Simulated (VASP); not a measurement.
Runs of VASP 6.6.1 on Sn3C. The structure is that of space group Fm-3m (No. 225), or close to it. The cells are those of the table. The cell was generated, and may not be a known phase.

```tsv
task	cell	k mesh	cutoff (eV)	gap on the mesh (eV)	pressure (GPa)	relaxed volume (Å³/atom)
single point	a = 4.996 Å, angles 60.0°, 4 atoms	12 × 12 × 12	520	none	-0.1	-
relaxation of cell and atoms	relaxed from a = 4.985 Å, angles 60.0°, 4 atoms	12 × 12 × 12	600	-	0.0	22.05
single point	a = 5.098 Å, angles 60.0°, 4 atoms	4 × 4 × 4	520	none	-3.7	-
relaxation of cell and atoms	relaxed from a = 5.098 Å, angles 60.0°, 4 atoms	4 × 4 × 4	600	-	0.0	(a)
single point	a = 4.985 Å, angles 60.0°, 4 atoms	4 × 4 × 4	520	none	-0.1	-
```

Alike in all rows: level PBE; potentials or basis VASP PAW PBE potentials, release 64 (Sn_d, C); no spin polarisation; smearing gaussian 0.1 eV.

Problem. Fill in the values left out.

Solution. (a) 21.88.

Caveats: some runs use coarse meshes; spin-orbit coupling is left out, which moves the levels of the heavy elements; the highest band isn't always empty, so the run may have too few bands (at least some runs).

A k mesh can miss the band edges, and the runs leave out spin-orbit coupling on Sn.

A gap of «none» marks levels without a gap at the run's occupations.

Wall time of the runs with 4 atoms in the input: PBE single point (3 runs), 51 s to 7.4 min each; PBE cell relaxation (2 runs), 2.8 to 18 min each. They ran on one MPI rank of AMD EPYC 7R13. Launch command: `mpirun -np 1 vasp_std > vasp.out`. This isn't a like-for-like benchmark. The hosts were shared with other jobs.

A second look at the settings:

There is a warning in the output of one of the VASP runs behind these results (Sn3C, PBE, 4×4×4 mesh):

```
Your highest band is occupied at some k-points! Unless you are
performing a calculation for an insulator or semiconductor, without
unoccupied bands, you have included TOO FEW BANDS!! Please increase
the parameter NBANDS in file INCAR to ensure that the highest band
is unoccupied at all k-points. It is always recommended to include
a few unoccupied bands to accelerate the convergence of
molecular-dynamics runs (even for insulators or semiconductors),
since the presence of unoccupied bands improves wavefunction
prediction and helps to suppress 'band-crossings'.
```

With 27 bands the highest one wasn't always empty. A run without an empty band can't tell whether further states should be occupied, and if they should, its results are off.

The run was repeated with this line in the INCAR, all else as before:

```
NBANDS = 38
```

The warning no longer appears.

|  | first run | second run |
| --- | --- | --- |
| energy per atom, σ → 0 (eV) | -3.8623 | -3.8664 |
| relaxed volume per atom (Å³) | 21.88 | 21.87 |

With the change the energy per atom falls by 0.0041 eV. As far as this setting goes, the second run's values are the better ones. The other settings and the input cell are as before, and weren't tested.

Both runs used VASP 6.6.1, the later one in a build with local bug fixes that don't change this comparison. The second took 59 s on one core of an Intel Xeon 6975P-C, on a shared host.
